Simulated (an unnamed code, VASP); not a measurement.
**Cross-check of W2N between VASP and the unnamed code**

One calculation is typed for both programs; each brings its own data sets. How far apart do they land? The cell is taken from a series of runs on this material, whose earlier steps may have relaxed, scaled, displaced or heated it; both programs get it as it stands.

Calculated with the unnamed code; plane waves, with VASP 6.6.1 beside it; PBE.

### Step 1. The structure

The cell holds 3 atoms: 1 N and 2 W. Cell: a = 2.919 Å, b = 2.919 Å, c = 29.624 Å, α = 90.0°, β = 90.0°, γ = 120.0°. Vacuum lies along c.

### Step 2. VASP: zone-centre phonons, PBE

Second derivatives magnify differences that forces hide, and they need a tight electronic threshold.

Lines of VASP's logs that name or quote its potential files are left out.

INCAR

```
SYSTEM = W2N
PREC = Accurate
ENCUT = 600
EDIFF = 1E-08
NELM = 120
ISMEAR = 1
SIGMA = 0.2
LREAL = .FALSE.
ALGO = Normal
GGA = PE
NBANDS = 14
LASPH = .TRUE.
LORBIT = 11
LWAVE = .FALSE.
LCHARG = .FALSE.
ISIF = 2
LDIPOL = .TRUE.
IDIPOL = 3
DIPOL = 0.5 0.5 0.338
LVHAR = .TRUE.
IBRION = 8
GGA_COMPAT = .FALSE.
NELMDL = -8
KPAR = 2
```

POSCAR

```
W2N
1.0
    2.9186573055      0.0000000000      0.0000000000
   -1.4593286527      2.5276313715      0.0000000000
    0.0000000000      0.0000000000     29.6237063742
N W
1 2
Direct
    0.0000000000      0.0000000000      0.3375674831
    0.3333333333      0.6666666667      0.3825521763
    0.6666666667      0.3333333333      0.2925827899
```

KPOINTS

```
Automatic mesh
0
Gamma
18 18 1
0 0 0
```

Potentials, in the order of the species: N and W (PBE family, release 64).

Launch:

```console
> mpirun -np 2 vasp_std
```

Numbers of over 12 decimals in the logs are rounded to 6 here.

Output:

```text
[banner, memory and clock lines left out]
running    2 mpi-ranks, on    1 nodes
 distrk:  each k-point on    1 cores,    2 groups
 distr:  one band on    1 cores,    1 groups

 POSCAR found type information on POSCAR N W
 POSCAR found :  2 types and       3 ions
 LDA part: xc-table for (Slater+PW92), standard interpolation
 POSCAR, INCAR and KPOINTS ok, starting setup
 FFT: planning ... GRIDC
 FFT: planning ... GRID_SOFT
 FFT: planning ... GRID
 WAVECAR not read
 entering main loop
       N       E                     dE             d eps       ncg     rms          rms(c)
DAV:   1     0.127984736113E+03    0.12798E+03   -0.58797E+03  1036   0.953E+02
DAV:   2    -0.168547571603E+02   -0.14484E+03   -0.13802E+03  1864   0.189E+02
DAV:   3    -0.343074349840E+02   -0.17453E+02   -0.16993E+02  1456   0.821E+01
DAV:   4    -0.349807528216E+02   -0.67332E+00   -0.65748E+00  1456   0.183E+01
DAV:   5    -0.350085174208E+02   -0.27765E-01   -0.27785E-01  1526   0.284E+00
DAV:   6    -0.350091155882E+02   -0.59817E-03   -0.59809E-03  1562   0.399E-01
DAV:   7    -0.350091302574E+02   -0.14669E-04   -0.14670E-04  1562   0.466E-02
DAV:   8    -0.350091304436E+02   -0.18613E-06   -0.18620E-06  1570   0.491E-03    0.315E+01
DAV:   9    -0.316814401101E+02    0.33277E+01   -0.17058E+01  1508   0.291E+01    0.119E+01
DAV:  10    -0.313126922958E+02    0.36875E+00   -0.28542E+00  1356   0.131E+01    0.728E+00
DAV:  11    -0.312081647428E+02    0.10453E+00   -0.55785E-01  1454   0.593E+00    0.935E-01
DAV:  12    -0.311985888074E+02    0.95759E-02   -0.51998E-02  1342   0.170E+00    0.614E-01
DAV:  13    -0.311980246446E+02    0.56416E-03   -0.51763E-03  1442   0.502E-01    0.965E-02
DAV:  14    -0.311978688912E+02    0.15575E-03   -0.55885E-04  1354   0.179E-01    0.323E-02
[...]
DAV:  22    -0.311979575643E+02   -0.46624E-05   -0.12969E-07  1150   0.977E-04    0.302E-04
DAV:  23    -0.311979602774E+02   -0.27130E-05   -0.91535E-08  1122   0.109E-03    0.171E-04
DAV:  24    -0.311979616541E+02   -0.13767E-05   -0.37044E-08  1008   0.575E-04    0.342E-04
DAV:  25    -0.311979621586E+02   -0.50449E-06   -0.95443E-09   952   0.355E-04    0.413E-05
DAV:  26    -0.311979623041E+02   -0.14559E-06   -0.14762E-09   742   0.191E-04    0.329E-05
DAV:  27    -0.311979623960E+02   -0.91825E-07   -0.15832E-09   784   0.122E-04    0.767E-05
DAV:  28    -0.311979624182E+02   -0.22217E-07   -0.31358E-10   644   0.724E-05    0.109E-05
DAV:  29    -0.311979624250E+02   -0.68295E-08   -0.60297E-11   590   0.357E-05
   1 F= -.31197962E+02 E0= -.31198534E+02  d E =0.171402E-02
 Linear response reoptimize wavefunctions to high precision
DAV:   1    -0.311979624291E+02   -0.41115E-08   -0.28093E-11   866   0.241E-05
DAV:   2    -0.311979624291E+02    0.14552E-10    0.23388E-11   602   0.926E-06
 Linear response DOF=           4
 Linear response progress:
  Degree of freedom:   1/  4
       N       E                     dE             d eps       ncg     rms          rms(c)
RMM:   1    -0.222747113319E+00   -0.22275E+00    0.25173E-01  5843   0.325E+00
RMM:   2    -0.226975472280E+00   -0.42284E-02   -0.10114E-02  4149   0.716E-01    0.277E-01
RMM:   3    -0.228107150121E+00   -0.11317E-02   -0.14176E-03  4306   0.214E-01    0.153E-01
RMM:   4    -0.229748572384E+00   -0.16414E-02   -0.59661E-04  3884   0.157E-01    0.254E-02
RMM:   5    -0.229657003673E+00    0.91569E-04   -0.42266E-05  4614   0.427E-02    0.523E-03
RMM:   6    -0.229613235974E+00    0.43768E-04   -0.32079E-06  4686   0.914E-03    0.116E-03
RMM:   7    -0.229599243595E+00    0.13992E-04   -0.17324E-07  4799   0.193E-03    0.588E-04
RMM:   8    -0.229598658388E+00    0.58521E-06   -0.20352E-07  4861   0.582E-04    0.121E-04
RMM:   9    -0.229598848452E+00   -0.19006E-06   -0.35417E-08  4967   0.189E-04    0.491E-05
RMM:  10    -0.229598788074E+00    0.60378E-07   -0.26174E-08  4878   0.625E-05    0.158E-05
RMM:  11    -0.229598753394E+00    0.34680E-07   -0.85677E-09  4723   0.293E-05    0.580E-06
RMM:  12    -0.229598818162E+00   -0.64768E-07   -0.10522E-08  4831   0.132E-05    0.116E-06
RMM:  13    -0.229598823193E+00   -0.50316E-08   -0.44651E-09  4847   0.455E-06    0.688E-07
 first order change of Fermi-energy   0.25368E-03
 force on displaced ion       1 direction 1 :  -1.941   0.000   0.000
 Linear response progress:
  Degree of freedom:   2/  4
       N       E                     dE             d eps       ncg     rms          rms(c)
RMM:   1    -0.277631357185E+00   -0.27763E+00    0.14049E-01  2679   0.347E+00
RMM:   2    -0.279117851562E+00   -0.14865E-02   -0.14243E-02  1634   0.881E-01    0.847E-01
RMM:   3    -0.412748391753E+00   -0.13363E+00   -0.17717E-01  2242   0.158E+00    0.183E+00
RMM:   4    -0.263351300194E+00    0.14940E+00   -0.10198E-01  2093   0.131E+00    0.392E-01
RMM:   5    -0.264472701451E+00   -0.11214E-02   -0.29836E-03  1740   0.278E-01    0.152E-01
RMM:   6    -0.264060367651E+00    0.41233E-03   -0.36897E-04  1587   0.111E-01    0.155E-02
RMM:   7    -0.263950830177E+00    0.10954E-03   -0.29484E-05  1816   0.235E-02    0.611E-03
RMM:   8    -0.263943259810E+00    0.75704E-05   -0.45156E-06  1803   0.753E-03    0.336E-03
RMM:   9    -0.263962290404E+00   -0.19031E-04   -0.24299E-06  1841   0.376E-03    0.111E-03
RMM:  10    -0.263983831639E+00   -0.21541E-04   -0.16773E-06  1801   0.276E-03    0.632E-04
RMM:  11    -0.263991747111E+00   -0.79155E-05   -0.16431E-06  1873   0.189E-03    0.304E-04
RMM:  12    -0.263992283497E+00   -0.53639E-06   -0.78041E-07  1903   0.114E-03    0.187E-04
RMM:  13    -0.263990481039E+00    0.18025E-05   -0.41672E-07  1926   0.906E-04    0.124E-04
RMM:  14    -0.263988783368E+00    0.16977E-05   -0.26481E-07  1885   0.475E-04    0.655E-05
RMM:  15    -0.263987458835E+00    0.13245E-05    0.18054E-07  1878   0.323E-04    0.348E-05
RMM:  16    -0.263986532169E+00    0.92667E-06   -0.13965E-07  1848   0.182E-04    0.230E-05
RMM:  17    -0.263986271699E+00    0.26047E-06   -0.20912E-08  1877   0.680E-05    0.655E-06
RMM:  18    -0.263986179479E+00    0.92220E-07   -0.24020E-09  1807   0.404E-05    0.496E-06
RMM:  19    -0.263986192858E+00   -0.13379E-07    0.78549E-11  1782   0.394E-05    0.664E-06
RMM:  20    -0.263986280096E+00   -0.87238E-07   -0.41303E-09  1827   0.132E-05    0.374E-06
RMM:  21    -0.263986357262E+00   -0.77166E-07   -0.66361E-09  1667   0.825E-06    0.353E-06
RMM:  22    -0.263986458715E+00   -0.10145E-06   -0.21400E-09  1636   0.732E-06    0.977E-07
RMM:  23    -0.263986493032E+00   -0.34318E-07    0.18644E-09  1700   0.367E-06    0.491E-07
RMM:  24    -0.263986499149E+00   -0.61170E-08    0.61489E-10  1279   0.225E-06    0.182E-07
 first order change of Fermi-energy   0.83139E-02
 force on displaced ion       1 direction 3 :   0.000   0.000 -16.953
 Linear response progress:
  Degree of freedom:   3/  4
       N       E                     dE             d eps       ncg     rms          rms(c)
RMM:   1    -0.110695557787E+00   -0.11070E+00   -0.99291E-02  7879   0.200E+00
RMM:   2    -0.108324328180E+00    0.23712E-02   -0.51096E-03  7074   0.446E-01    0.206E-01
RMM:   3    -0.107459223943E+00    0.86510E-03   -0.79179E-04  7702   0.134E-01    0.123E-01
RMM:   4    -0.106943384791E+00    0.51584E-03   -0.56957E-04  7378   0.143E-01    0.168E-02
RMM:   5    -0.106980889973E+00   -0.37505E-04   -0.51701E-05  8547   0.269E-02    0.203E-02
RMM:   6    -0.106968148665E+00    0.12741E-04   -0.12401E-05  7976   0.157E-02    0.372E-03
RMM:   7    -0.106972119216E+00   -0.39706E-05   -0.72536E-07  8401   0.452E-03    0.946E-04
RMM:   8    -0.106971260651E+00    0.85857E-06    0.14210E-07  9073   0.134E-03    0.364E-04
RMM:   9    -0.106970755393E+00    0.50526E-06   -0.17040E-07  8655   0.440E-04    0.922E-05
RMM:  10    -0.106970498961E+00    0.25643E-06    0.32638E-08  9152   0.169E-04    0.334E-05
RMM:  11    -0.106970504382E+00   -0.54206E-08    0.37650E-08  8719   0.580E-05    0.849E-06
 first order change of Fermi-energy   0.17031E-03
 force on displaced ion       2 direction 1 :  -2.539   0.001   0.002
 Linear response progress:
  Degree of freedom:   4/  4
       N       E                     dE             d eps       ncg     rms          rms(c)
RMM:   1    -0.177406580163E+00   -0.17741E+00   -0.51844E-02  2651   0.267E+00
RMM:   2    -0.170347244405E+00    0.70593E-02   -0.12313E-02  1641   0.938E-01    0.809E-01
RMM:   3    -0.370170764449E+00   -0.19982E+00   -0.26313E-01  2353   0.195E+00    0.237E+00
RMM:   4    -0.145906108111E+00    0.22426E+00   -0.11699E-01  2080   0.140E+00    0.348E-01
RMM:   5    -0.145699457741E+00    0.20665E-03   -0.49961E-03  1887   0.309E-01    0.866E-02
RMM:   6    -0.145872851290E+00   -0.17339E-03   -0.20246E-04  1690   0.813E-02    0.242E-02
RMM:   7    -0.145958239899E+00   -0.85389E-04   -0.28117E-05  1845   0.265E-02    0.101E-02
RMM:   8    -0.146007734141E+00   -0.49494E-04   -0.74717E-06  1881   0.945E-03    0.435E-03
RMM:   9    -0.146046104264E+00   -0.38370E-04   -0.27010E-06  1876   0.469E-03    0.247E-03
RMM:  10    -0.146095597357E+00   -0.49493E-04   -0.13716E-06  1847   0.416E-03    0.111E-03
RMM:  11    -0.146108177410E+00   -0.12580E-04   -0.20910E-06  1927   0.267E-03    0.532E-04
RMM:  12    -0.146118868809E+00   -0.10691E-04   -0.88082E-07  1838   0.166E-03    0.280E-04
RMM:  13    -0.146117741497E+00    0.11273E-05   -0.33148E-07  1909   0.117E-03    0.144E-04
RMM:  14    -0.146115178013E+00    0.25635E-05    0.19304E-07  1890   0.743E-04    0.856E-05
[...]
RMM:  18    -0.146111877083E+00    0.23873E-06    0.99906E-09  1777   0.831E-05    0.605E-06
RMM:  19    -0.146111918306E+00   -0.41223E-07   -0.77560E-10  1917   0.285E-05    0.553E-06
RMM:  20    -0.146112047250E+00   -0.12894E-06   -0.73140E-09  1702   0.212E-05    0.588E-06
RMM:  21    -0.146112223947E+00   -0.17670E-06   -0.61175E-09  1715   0.126E-05    0.375E-06
RMM:  22    -0.146112361964E+00   -0.13802E-06   -0.25137E-09  1629   0.862E-06    0.202E-06
RMM:  23    -0.146112453037E+00   -0.91073E-07    0.70628E-10  1667   0.602E-06    0.589E-07
RMM:  24    -0.146112475665E+00   -0.22628E-07   -0.22108E-10  1614   0.314E-06    0.273E-07
RMM:  25    -0.146112480815E+00   -0.51498E-08    0.61860E-10  1108   0.194E-06    0.115E-07
 first order change of Fermi-energy  -0.15013E+00
 force on displaced ion       2 direction 3 :  -0.000  -0.000 -13.623
 Linear response finished
```

OUTCAR, selected parts (step 2):

```text
ion  position               nearest neighbor table
   1  0.000  0.000  0.338-   2 2.15   3 2.15   2 2.15   3 2.15   3 2.15   2 2.15
   2  0.333  0.667  0.383-   1 2.15   1 2.15   1 2.15   3 3.15   3 3.15   3 3.15
   3  0.667  0.333  0.293-   1 2.15   1 2.15   1 2.15   2 3.15   2 3.15   2 3.15

  LATTYP: Found a hexagonal cell.
 ALAT       =     2.9186573055
 C/A-ratio  =    10.1497720607

 Subroutine GETGRP returns: Found 12 space group operations
 (whereof  6 operations were pure point group operations)

The static configuration has the point symmetry C_3v.
 The point group associated with its full space group is D_3d.

 Found     37 irreducible k-points:

   k-points           NKPTS =     37   k-points in BZ     NKDIM =     37   number of bands    NBANDS=     14

   dimension x,y,z NGX =    24 NGY =   24 NGZ =  240
   dimension x,y,z NGXF=    48 NGYF=   48 NGZF=  480

   ENCUT  =  600.0 eV  44.10 Ry    6.64 a.u.   5.83  5.83 59.17*2*pi/ulx,y,z

   NELECT =      17.0000    total number of electrons

 k-points in reciprocal lattice and weights: Automatic mesh
   0.00000000  0.00000000  0.00000000       0.003
   0.05555556  0.00000000  0.00000000       0.019
   0.11111111  0.00000000  0.00000000       0.019
   0.16666667  0.00000000  0.00000000       0.019
   0.22222222  0.00000000  0.00000000       0.019
   0.27777778  0.00000000  0.00000000       0.019
   0.33333333  0.00000000  0.00000000       0.019
   0.38888889  0.00000000  0.00000000       0.019
   0.44444444  0.00000000  0.00000000       0.019
[...]
0.33333333  0.27777778  0.00000000       0.037
   0.33333333  0.33333333  0.00000000       0.006

 dipolmoment           0.000000      0.000000     -0.000000 electrons x Angstroem

 average (electrostatic) potential at core
       1 -73.9413       2 -49.3754       3 -49.3754

  Total       -5.4518798     -5.4518798     -0.2088350     -0.0000000      0.0000000     -0.0000000
  in kB      -39.9687547    -39.9687547     -1.5310089     -0.0000000      0.0000000     -0.0000000
  external PRESSURE =     -27.1561728 kB  Pullay stress =       0.0000000 kB

  energy-cutoff  :      600.00
  volume of cell :      218.54
      direct lattice vectors                 reciprocal lattice vectors
     2.918657306  0.000000000  0.000000000     0.342623301  0.197813655  0.000000000
    -1.459328653  2.527631372  0.000000000     0.000000000  0.395627310  0.000000000
     0.000000000  0.000000000 29.623706374     0.000000000  0.000000000  0.033756748

 POSITION                                       TOTAL-FORCE (eV/Angst)
 -----------------------------------------------------------------------------------
      0.00000      0.00000     10.00000         0.000000      0.000000     -0.000000
     -0.00000      1.68509     11.33261        -0.000000      0.000000     -0.065196
      1.45933      0.84254      8.66739         0.000000     -0.000000      0.065196
 -----------------------------------------------------------------------------------
    total drift:                                0.000000     -0.000000     -0.000005

 Eigenvectors and eigenvalues of the dynamical matrix
 ----------------------------------------------------

   1 f  =   17.721182 THz   111.345471 2PiTHz  591.115005 cm-1    73.288887 meV
             X         Y         Z           dx          dy          dz
      0.000000  0.000000 10.000000    -0.000000    0.000000    0.970820
     -0.000000  1.685088 11.332613    -0.000000    0.000000   -0.169572
      1.459329  0.842544  8.667387     0.000000   -0.000000   -0.169572

   2 f  =    5.929535 THz    37.256368 2PiTHz  197.788004 cm-1    24.522576 meV
             X         Y         Z           dx          dy          dz
      0.000000  0.000000 10.000000     0.721463    0.665529   -0.000000
     -0.000000  1.685088 11.332613    -0.099381   -0.091676    0.000000
      1.459329  0.842544  8.667387    -0.099381   -0.091676    0.000000

   3 f  =    5.929535 THz    37.256368 2PiTHz  197.788004 cm-1    24.522576 meV
             X         Y         Z           dx          dy          dz
      0.000000  0.000000 10.000000     0.665529   -0.721463    0.000000
     -0.000000  1.685088 11.332613    -0.091676    0.099381    0.000000
      1.459329  0.842544  8.667387    -0.091676    0.099381   -0.000000

   4 f  =    4.345636 THz    27.304439 2PiTHz  144.954827 cm-1    17.972100 meV
             X         Y         Z           dx          dy          dz
      0.000000  0.000000 10.000000     0.000000   -0.000000   -0.000000
     -0.000000  1.685088 11.332613    -0.000000    0.000000   -0.707107
      1.459329  0.842544  8.667387     0.000000   -0.000000    0.707107

   5 f  =    2.337729 THz    14.688387 2PiTHz   77.978262 cm-1     9.668068 meV
             X         Y         Z           dx          dy          dz
      0.000000  0.000000 10.000000     0.000000   -0.000000    0.000000
     -0.000000  1.685088 11.332613     0.519723    0.479466    0.000000
      1.459329  0.842544  8.667387    -0.519723   -0.479466    0.000000

   6 f  =    2.337729 THz    14.688387 2PiTHz   77.978262 cm-1     9.668068 meV
             X         Y         Z           dx          dy          dz
      0.000000  0.000000 10.000000     0.000000   -0.000000    0.000000
     -0.000000  1.685088 11.332613    -0.479466    0.519723    0.000000
      1.459329  0.842544  8.667387     0.479466   -0.519723    0.000000

   7 f/i=    0.001866 THz     0.011727 2PiTHz    0.062259 cm-1     0.007719 meV
             X         Y         Z           dx          dy          dz
      0.000000  0.000000 10.000000    -0.004789    0.191153   -0.000000
     -0.000000  1.685088 11.332613    -0.017382    0.693842   -0.000000
      1.459329  0.842544  8.667387    -0.017382    0.693842   -0.000000

   8 f/i=    0.001866 THz     0.011727 2PiTHz    0.062259 cm-1     0.007719 meV
             X         Y         Z           dx          dy          dz
      0.000000  0.000000 10.000000     0.191153    0.004789   -0.000000
     -0.000000  1.685088 11.332613     0.693842    0.017382   -0.000000
      1.459329  0.842544  8.667387     0.693842    0.017382   -0.000000

   9 f/i=    0.877184 THz     5.511513 2PiTHz   29.259725 cm-1     3.627742 meV
             X         Y         Z           dx          dy          dz
      0.000000  0.000000 10.000000     0.000000    0.000000    0.239811
     -0.000000  1.685088 11.332613     0.000000    0.000000    0.686473
      1.459329  0.842544  8.667387     0.000000    0.000000    0.686473

 ELASTIC MODULI CONTR FROM IONIC RELAXATION (kBar)
 Direction    XX          YY          ZZ          XY          YZ          ZX
 --------------------------------------------------------------------------------
 XX        -359.6213   -291.5365   -348.9646     -0.0000     18.9985      0.0000
 YY        -291.5365   -359.6213   -348.9646     -0.0000    -18.9985     -0.0000
 ZZ        -348.9646   -348.9646   -374.0301     -0.0000      0.0000      0.0000
 XY          -0.0000     -0.0000     -0.0000    -34.0424     -0.0000     50.3069
 YZ          18.9985    -18.9985      0.0000     -0.0000    -10.6028     -0.0000
 ZX           0.0000     -0.0000      0.0000     50.3069     -0.0000    -74.3421
 --------------------------------------------------------------------------------

 vacuum level on the upper side and lower side of the slab         2.424         2.424
```

This run has no spin polarisation, so a moment on W, if there is one, isn't seen. Its electron count is odd, so without a moment it is a metal by construction. Energies printed during the response cycles are not total energies of the cell. The data set W keeps the semicore shell frozen, which is cheaper and a little less accurate.

### A fault in the set-up: the dipole correction in a response run

The input of VASP's phonon run in step 2 combines linear response (IBRION = 8) with the dipole correction (LDIPOL). VASP doesn't warn of that, but in this version the combination can spoil the modes that move atoms along the normal. The modes show it: a free slab can be moved in any direction at no cost, so three of them must be zero, yet only two lie within 10 cm⁻¹ of zero.

The rerun leaves the dipole correction out. Changes to INCAR:

```diff
-LDIPOL = .TRUE.
-IDIPOL = 3
-DIPOL = 0.5 0.5 0.338
-LVHAR = .TRUE.
-KPAR = 2
+KPAR = 8
```

KPAR shares the k points among the ranks. The runs of the test:

| run | LDIPOL |
| --- | --- |
| first run | on |
| rerun | off |
| finite displacements | on |

The modes in cm⁻¹, with imaginary ones negative and each column sorted, so that a row need not be the same vibration throughout:

| no. | first run | rerun | finite displacements |
| --- | --- | --- | --- |
| 1 | -29.3 | -0.1 | -0.3 |
| 2 | -0.1 | -0.1 | -0.3 |
| 3 | -0.1 | -0.1 | 0.0 |
| 4 | 78.0 | 78.0 | 77.9 |
| 5 | 78.0 | 78.0 | 77.9 |
| 6 | 145.0 | 144.9 | 144.9 |
| 7 | 197.8 | 197.8 | 194.1 |
| 8 | 197.8 | 197.8 | 194.1 |
| 9 | 591.1 | 629.0 | 629.2 |

Finite displacements (IBRION = 6) are an independent check, and do work with the dipole correction. Row by row, the rerun and that check differ by at most 3.8 cm⁻¹. Differences are taken before rounding. The first run was on 2 MPI ranks of Intel Xeon Platinum 8259CL at 2.50GHz (Skylake/Cascade Lake), shared host. The new runs used another build of VASP 6.6.1, on 8 MPI ranks of AMD EPYC (Zen 3) in a virtual machine, shared host.

Row by row, the first run and the rerun differ most at no. 1 (-29.3 against -0.1 cm⁻¹) and no. 9 (591.1 against 629.0 cm⁻¹). The new values replace the first ones. The other numbers above are still those of the first settings.

[end of part 1 of 2]

[Lines on the potential files, build, host, timing and source positions are cut from VASP's logs without a mark.]

[Logs are printed without paths, hosts, clocks, repeated set-up lines and the standing remarks that a program may print on its own settings, such as how far it seeks lower states.]

[Hosts, paths, dates, database ids (printed as entryN), source tags and the programs' standing remarks are cut or masked in the printed files.]

[VASP runs that did not converge can be left out without a line of their own.]
